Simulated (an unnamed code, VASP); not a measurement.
# Cross-check of Ti3N2F2 (Ti3N2F2 MXene sheet) between VASP and the unnamed code, part 3 of 3

Wanted: the spread between two codes on one cell, functional and k mesh. The cell is taken from a series of runs on this material, whose earlier steps may have relaxed, scaled, displaced or heated it; both programs get it as it stands.

VASP 6.6.1 and the unnamed code.

So far: The starting structure; VASP: zone-centre phonons, PBE.

## 3. The unnamed code: zone-centre phonons, PBE

Level of this step: the unnamed code beside VASP: Kohn-Sham DFT, plane waves, PBE (unnamed code).

The unnamed code runs on its default PAW (the set named soft_2) files.

The same cell, functional, mesh and smearing now go to the unnamed code, which takes its cutoff from its data sets.

File input.yaml:

```yaml
crystal:
  lattice:
    - [3.0192466924, 0.0, 0.0]
    - [-1.5096233462, 2.6147443359, 0.0]
    - [0.0, 0.0, 38.3002827643]
  atoms:
    - { symbol: F, position: [0.0, 0.0, 0.1630257741] }
    - { symbol: Ti, position: [0.3333333333, 0.6666666667, 0.1961022938] }
    - { symbol: "N", position: [0.6666666667, 0.3333333333, 0.2244985318] }
    - { symbol: Ti, position: [0.0, 0.0, 0.2571782579] }
    - { symbol: "N", position: [0.3333333333, 0.6666666667, 0.2898579841] }
    - { symbol: Ti, position: [0.6666666667, 0.3333333333, 0.3182542221] }
    - { symbol: F, position: [0.0, 0.0, 0.3513307418] }
  periodic: [true, true, false]
kpoints:
  mp_grid: { grid: [6, 6, 1] }
hamiltonian:
  xc: pbe
scf:
  occupations: { method: methfessel_paxton, width: 0.2 }
output:
  eigenvalues: true
phonons:
  method: dfpt
  qmesh: [2, 2, 1]
  temperatures: { t_max: 1000, t_step: 50 }
  qpath:
    path:
      - [0.0, 0.0, 0.0]
      - [0.5, 0.0, 0.0]
      - [0.33333333, 0.33333333, 0.0]
      - [0.0, 0.0, 0.0]
    npoints: 10
```

Run with:

```console
dft run input.yaml --threads 4 --pin off --max-ram 16384MiB --backend cpu --events-out ev --progress --plain --runs-dir out
```

Numbers of over 12 decimals in the logs are rounded to 6 here.

Log:

```text
Warning: crystal.symmetry: narrowed to the stabiliser of the run's FFT grids — unitary ops 12 → 6. A phonons.method: dfpt run fills in the rows of the dynamical matrix that it does not solve by its symmetry operations, which is exact only for operations that map its FFT grids onto themselves: filled in by any other, the frequencies could depend on the order in which like atoms are typed, or, by more than the grids' own error, on where the crystal sits among the grids' points. Excluded: 6 operations. The run can therefore solve more perturbations, solve them on more k-points, or both, and cost more. [rest of the remark cut]
Engine: dft, aarch64-unknown-linux-gnu
Pseudopotentials: kind: paw
Pseudopotential: F, paw, valence charge 7, recommended cutoff 420 eV (normal), F.paw
Pseudopotential: Ti, paw, valence charge 12, recommended cutoff 420 eV (normal), Ti.paw
Pseudopotential: N, paw, valence charge 5, recommended cutoff 420 eV (normal), N.paw
Functional definition: PBE
  parameter kappa = 0.804
  parameter beta = 0.066725
  exchange = pbe_x(kappa = kappa, mu = beta*pi^2/3)
  correlation = pbe_c(beta = beta)
Crystal: 7 atoms, lattice volume = 302.364 Å³
Basis set: ecut = 420 eV, 5793 PW (Γ), exchange–correlation on 48×48×540 points (8 copies of the dense FFT grid, shifted against one another)
Bands: 37, of which v1, the nominal top of the filled ones, is band 30 counted from 1 (29 counted from 0)
Symmetry: 12 space group operations
k-points: 7 of 36 (irreducible under 6 space group operations, time reversal used)
Non-local potential: F, projectors of the file, l = 0: 2, l = 1: 2, l = 2: 1
Non-local potential: Ti, projectors of the file, l = 0: 3, l = 1: 2, l = 2: 3, l = 3: 1
Non-local potential: N, projectors of the file, l = 0: 2, l = 1: 2, l = 2: 1
PAW form: soft (Blöchl's): semilocal exchange-correlation on the pseudo side does not see the compensation charge
PAW one-centre angular grid: F, 110 points (default); XC on 64 Gauss nodes
PAW one-centre angular grid: Ti, 590 points (default); XC on 64 Gauss nodes
PAW one-centre angular grid: N, 110 points (default); XC on 64 Gauss nodes
Initial density: superposition of atomic densities (neutral atoms: chi_scale 0, normalization atom), corrected by the library's trained network
Initial wavefunctions: pseudopotential atomic-orbital guess
Functional: x = pbe(κ = 0.804, μ = 0.219515), c = pbe(β = 0.066725)
SCF iter   1: F=—  HF=-9893.658529 eV  |F-HF|=—  |Δ(HF+E_count)|=         —  Δρ=2.44e-3  dr2=1.74e-2  ethr=1.77e-3  ⟨swp⟩=9.0  Hψ=1543  notcnv=0
preconditioner: auto → LDOS  [metal: Δε(μ)=0.114 eV  Ē_g=8.149 eV  σ=0.200 eV  W_gap=0.46  n_scr=24 (ndim 8)  ℏωp=12.1 eV  f_vac=0.749  D(μ)=4.27/eV (n_scr^D=18)  β→1.0]
SCF iter   2: F=—  HF=-9893.660012 eV  |F-HF|=—  |Δ(HF+E_count)|=   1.48e-3  S|Δr|=    0.00e0  Δρ=1.18e-3  dr2=2.75e-3  ethr=2.91e-5  ⟨swp⟩=3.4  Hψ=652  notcnv=0
SCF iter   3: F=—  HF=-9893.659180 eV  |F-HF|=—  |Δ(HF+E_count)|=   8.32e-4  S|Δr|=    0.00e0  Δρ=2.15e-4  dr2=1.24e-4  ethr=4.59e-6  ⟨swp⟩=3.4  Hψ=598  notcnv=0
SCF iter   4: F=—  HF=-9893.659204 eV  |F-HF|=—  |Δ(HF+E_count)|=   2.34e-5  S|Δr|=    0.00e0  Δρ=7.78e-5  dr2=3.51e-5  ethr=2.06e-7  ⟨swp⟩=3.3  Hψ=575  notcnv=0
SCF iter   5: F=—  HF=-9893.659201 eV  |F-HF|=—  |Δ(HF+E_count)|=   2.38e-6  S|Δr|=    0.00e0  Δρ=2.12e-5  dr2=1.63e-6  ethr=5.84e-8  ⟨swp⟩=2.9  Hψ=433  notcnv=0
SCF iter   6: F=—  HF=-9893.659255 eV  |F-HF|=—  |Δ(HF+E_count)|=   5.36e-5  S|Δr|=    0.00e0  Δρ=9.63e-6  dr2=2.02e-7  ethr=2.71e-9  ⟨swp⟩=3.0  Hψ=551  notcnv=0
SCF iter   7: F=—  HF=-9893.659255 eV  |F-HF|=—  |Δ(HF+E_count)|=   3.07e-7  S|Δr|=    0.00e0  Δρ=2.09e-6  dr2=1.25e-8  ethr=3.37e-10  ⟨swp⟩=3.7  Hψ=685  notcnv=0
SCF iter   8: F=—  HF=-9893.659255 eV  |F-HF|=—  |Δ(HF+E_count)|=   6.90e-8  S|Δr|=    0.00e0  Δρ=4.51e-7  dr2=6.31e-10  ethr=2.08e-11  ⟨swp⟩=3.3  Hψ=577  notcnv=0
SCF iter   9: F=—  HF=-9893.659255 eV  |F-HF|=—  |Δ(HF+E_count)|=   2.55e-8  S|Δr|=    0.00e0  Δρ=2.57e-7  dr2=1.88e-10  ethr=1.05e-12  ⟨swp⟩=3.4  Hψ=619  notcnv=0
SCF iter  10: F=-9893.659255 eV  HF=-9893.659255 eV  |F-HF|=1.75e-10  |Δ(HF+E_count)|=  8.13e-10  S|Δr|=    0.00e0  Δρ=5.17e-8  dr2=5.56e-12  ethr=1.00e-12  ⟨swp⟩=14.7  Hψ=2239  notcnv=0
SCF 1 converged in 10 iterations: F = -9893.659255 eV  dr2 = 5.56e-12
  greatest PAW one-centre occupation: 0.999 electrons in one spin orbital (limit 2), on the Ti atom at site 5 (counted from 0), in its partial waves of l = 0
phonons: the bands overlap, so this run is a metal and interpolates without the dipole-dipole term. If the crystal is really an insulator or semiconductor, its LO-TO splitting is missing
NSCF: frozen V_eff on 7 k-points
WARN: eigensolver did not converge (k=0): 1 band(s) unlocked after 2 eigensolves, warm-restarted (20 sweeps on the last) at ethr=1.50e-12 eV (storage-precision floor; scheduled 1.00e-12 eV) (lowest unlocked band 36, counted from 0; max residual 8.47e-6 eV among the unlocked bands, 8.47e-6 eV over every band; other slots of this pass that fall short are told together in one closing line; warning suppressed until the next SCF loop or pass starts)
WARN: eigensolver did not converge in 4 slots of this pass, the one above among them; of largest residual over every band (k=5): 1 band(s) unlocked (lowest unlocked band 36, counted from 0; max residual 2.52e-5 eV among the unlocked bands, 2.52e-5 eV over every band); of lowest unlocked band (k=0): band 36
NSCF: frozen V_eff on 13 k-points
DFPT response loops at q = (0, 0, 0) (fractional): preconditioner auto → none (partly filled bands, converged f_vac=0.749); β = 0.50; Broyden in place of MSR1
NSCF: frozen V_eff on 26 k-points
DFPT response loops at q = (0, -0.5, 0) (fractional): mixed as the last ones told, above
SCF converged after 10 iterations
Stability not checked: this state was not tested for a lower state beside it, because cold or Methfessel-Paxton smearing, or corrected tetrahedra, fill the levels in a way that the test cannot read (fill_not_monotonic; see scf.lower_state_search)
Free energy (F): -9893.659255 eV
Harris-Foulkes:  -9893.659255 eV  (|F-HF|=1.75e-10)
Internal energy: -9893.667472 eV  (E = F + TS)
E sigma→0 (E₀):  -9893.661309 eV
Entropy (-TS):   0.008217 eV (1.174 meV/atom)
Fermi energy:    -4.352599 eV
--- Per-component energies (eV) ---
  E_band       = -1550.541336
  E_kinetic    = 1500.261033
  E_local      = -285477.164726  (includes V_loc(G=0)·N_el)
  E_nonlocal   = 259.273162
  E_hartree    = 141789.042475
  E_xc         = -576.841423
  E_vxc        = -729.669152  (∫ρ·V_xc dr)
  E_paw        = -3797.479694  (= ΣΔE_a)
  E_vpaw       = -681.330784  (= ΣTr[D̂ρ^β])
  E_aug_tail   = 0.004571  (compensation charges beyond the density's cutoff)
  E_ewald      = 136409.237129
  E_smearing   = 0.008217  (= −TS)
  E_closure    = -0.000000  (closes the sum)
  Σ components = -9893.659255   (vs F -9893.659255, Δ=0.00e0)
--- Band table (eV; the first three rows and the last of 7) ---
  k-point 0: bands = [... 26 lower, -8.2985, -8.2985, -5.0042, -5.0042, -4.8198, -4.1078, -4.1078, -3.6375, ... 3 higher]
  k-point 1: bands = [... 26 lower, -8.8332, -8.5912, -5.6627, -4.5568, -4.5367, -4.2109, -3.8316, -3.8105, ... 3 higher]
  k-point 2: bands = [... 26 lower, -9.1703, -8.8121, -6.6661, -4.6002, -3.6304, -3.5428, -3.3090, -3.1756, ... 3 higher]
  k-point 6: bands = [... 26 lower, -9.6349, -9.6349, -4.2788, -4.2788, -4.1148, -3.6316, -3.5664, -3.5664, ... 3 higher]
--- Phonons (Γ-DFPT): 14 representative perturbations + reference (Σ response iterations 78) ---
  ASR residual: 4.544e-5 → 0.000e0 eV/Å²; symmetrization residual: 1.475e-5 eV/Å²
  The last average, over the group as it would stand without the narrowing to the FFT grids, took up to 4.773e-6 eV/Å² of the zone centre's force constants
  ASR residual per site (eV/Å²): 4.54e-5 2.65e-5 3.22e-5 2.48e-5 3.07e-5 2.71e-5 3.88e-5
  Γ frequencies (cm⁻¹): 0.00 0.00 0.00 116.23 116.23 173.54 199.04 199.04 249.73 249.73 255.95 255.95 271.15 464.32 473.80 526.88 532.85 532.85 533.71 543.67 543.67
--- Phonons (arbitrary-q DFPT): 2 irreducible q on the 2×2×1 mesh ---
  q = [0.0000, 0.0000, 0.0000] (star 1, of the zone-centre solve; hermiticity 1.53e-6, symmetrization 1.33e-12, taken by the last average 2.47e-7): 0.00 0.00 0.00 116.23 116.23 173.54 199.04 199.04 249.73 249.73 255.95 255.95 271.15 464.32 473.80 526.88 532.85 532.85 533.71 543.67 543.67
  q = [0.0000, -0.5000, 0.0000] (star 3, 21 solved perturbations on 13 of 36 k-point pairs; hermiticity 6.58e-7, symmetrization 1.28e-10, taken by the last average 1.59e-6): -169.92 -68.32 102.51 141.50 151.20 197.65 206.18 219.49 247.65 249.28 272.49 286.68 288.00 374.31 378.35 517.40 530.59 531.20 542.36 558.60 559.27
  sum rule: each row above includes the acoustic sum rule's correction from the zone centre's row sums; it moved no ω² by more than (0.81 cm⁻¹)²
  mesh force constants: q→R imaginary residual 2.34e-17; ASR residual 4.544e-5 → 0.000e0 eV/Å²; symmetrization residual 1.243e-14 eV/Å²
  interpolated dispersion: 31 rows × 21 modes
  density of states and harmonic sums: on the 24×24×1 q-mesh, interpolated from the force constants of a 2×2×1 supercell (no non-analytic term)
  largest difference from the sums on the solved wave vectors: F 2.13e-1 eV, S 2.88e-4 and C_V 7.54e-5 eV/K
  zero-point energy: 0.393645 eV/cell   skipped modes (ω ≤ 0): 85, of them read as no rigid motion or as one in doubt: 82 (1.382e0 modes/cell left out, lowest -169.92 cm⁻¹)   left out of the sums: 6.61e-2 of the cell's modes: C_V's classical limit lies that fraction below 3 k_B per atom; for a crystal, a wire or a layer, F and S can be off by more, and a phonons.interpolated_qmesh denser along its periods is the remedy for the sampling
```

The job ended after 3.5 min (4 threads of Arm Neoverse V2, shared host; peak memory 1.3 GiB).

## 4. Differences

Known differences besides the potentials themselves: the unnamed code cuts the interaction across the vacuum, VASP repeats the sheet with a dipole correction (LDIPOL); VASP's run holds the zone centre alone; the cutoff is 420 eV in the unnamed code and 600 eV in VASP. Total energies have different zeros and are not compared.

Both answers:

```tsv
quantity	unnamed code	VASP	difference
frequency 1 of the sorted lists (cm⁻¹)	0.0	-598.5	+598.5
```

That frequency is where the two lists differ most. Here are all the zone-centre modes by rising frequency (cm⁻¹; imaginary ones negative). Three are rigid translations and should lie at zero:

```tsv
program	modes
unnamed code	0.0, 0.0, 0.0, 116.2, 116.2, 173.5, 199.0, 199.0, 249.7, 249.7, 255.9, 255.9, 271.1, 464.3, 473.8, 526.9, 532.9, 532.9, 533.7, 543.7, 543.7
VASP	-598.5, -1.2, -1.2, 119.3, 119.3, 178.9, 202.7, 202.7, 256.3, 256.3, 262.7, 262.7, 282.2, 476.4, 495.7, 528.5, 538.0, 538.0, 547.1, 547.1, 726.3
```

Not compared: the zone-centre modes one by one (VASP has an acoustic mode far from zero). Where the cell holds vacuum, a pressure given here is an average over it and none of the material.

## 5. Summary of results

```json
{"difference in frequency 1 of the sorted lists (zone-centre phonons, PBE)": "599 cm⁻¹"}
```

In words: The difference in frequency 1 of the sorted lists is 599 cm⁻¹ (zone-centre phonons, PBE). What causes the difference of the zone-centre phonons, PBE pair stays open here. Such differences can come from data sets, numerical settings and the points named under the comparisons, not from the functional's error against experiment.

## Correction: the dipole correction in a response run

The run discussed here is shown in an earlier part, not in this one.

The input of VASP's phonon run of Ti3N2F2 at PBE combines linear response (IBRION = 8) with the dipole correction (LDIPOL). VASP doesn't warn of that, but in this version the combination can spoil the modes that move atoms along the normal. The modes show it: a free slab can be moved in any direction at no cost, so three of them must be zero, yet only two lie within 10 cm⁻¹ of zero.

The rerun leaves the dipole correction out. Changes to INCAR:

```diff
-LDIPOL = .TRUE.
-IDIPOL = 3
-DIPOL = 0.5 0.5 0.257
-LVHAR = .TRUE.
```

VASP rounds the bands to 40 for these ranks. The runs side by side:

| run | LDIPOL |
| --- | --- |
| first run | on |
| rerun | off |
| finite displacements | on |

The modes in cm⁻¹, with imaginary ones negative and each column sorted, so that a row need not be the same vibration throughout:

| no. | first run | rerun | finite displacements | unnamed code, unchanged |
| --- | --- | --- | --- | --- |
| 1 | -598.5 | -0.8 | -0.5 | 0.0 |
| 2 | -1.2 | -0.8 | -0.5 | 0.0 |
| 3 | -1.2 | -0.5 | -0.3 | 0.0 |
| 4 | 119.3 | 119.4 | 118.7 | 116.2 |
| 5 | 119.3 | 119.4 | 118.7 | 116.2 |
| 6 | 178.9 | 174.6 | 174.3 | 173.5 |
| 7 | 202.7 | 201.1 | 200.8 | 199.0 |
| 8 | 202.7 | 201.1 | 200.8 | 199.0 |
| 9 | 256.3 | 256.4 | 255.4 | 249.7 |
| 10 | 256.3 | 256.4 | 255.4 | 249.7 |
| 11 | 262.7 | 262.8 | 261.6 | 255.9 |
| 12 | 262.7 | 262.8 | 261.6 | 255.9 |
| 13 | 282.2 | 272.2 | 272.6 | 271.1 |
| 14 | 476.4 | 476.2 | 466.3 | 464.3 |
| 15 | 495.7 | 480.8 | 475.5 | 473.8 |
| 16 | 528.5 | 529.0 | 528.7 | 526.9 |
| 17 | 538.0 | 537.5 | 535.3 | 532.9 |
| 18 | 538.0 | 537.5 | 535.5 | 532.9 |
| 19 | 547.1 | 542.7 | 535.5 | 533.7 |
| 20 | 547.1 | 547.1 | 546.2 | 543.7 |
| 21 | 726.3 | 547.1 | 546.2 | 543.7 |

Finite displacements (IBRION = 6) are an independent check, and do work with the dipole correction. Row by row, the rerun and that check differ most at no. 14 (476.2 against 466.3 cm⁻¹). Where the two methods differ, the frequency stays in doubt. The first run was on 2 MPI ranks of Intel Xeon 6975P-C (Granite Rapids), shared host. The new runs used another build of VASP 6.6.1, on 8 MPI ranks of AMD EPYC (Zen 4) in a virtual machine, shared host.

Row by row, the first run and the rerun differ most at no. 1 (-598.5 against -0.8 cm⁻¹), no. 15 (495.7 against 480.8 cm⁻¹) and no. 21 (726.3 against 547.1 cm⁻¹). Row by row, the rerun and the unnamed code differ most at no. 14 (476.2 against 464.3 cm⁻¹), no. 15 (480.8 against 473.8 cm⁻¹) and no. 19 (542.7 against 533.7 cm⁻¹). These values supersede the first ones. Other numbers and conclusions above still rest on the first settings, and may be off too.

[Lines on the potential files, build, host, timing and source positions are cut from VASP's logs without a mark.]

[Logs are printed without paths, hosts, clocks, repeated set-up lines and the standing remarks that a program may print on its own settings, such as how far it seeks lower states.]

[Hosts, paths, dates, database ids (printed as entryN), source tags and the programs' standing remarks are cut or masked in the printed files.]

[VASP runs that did not converge can be left out without a line of their own.]
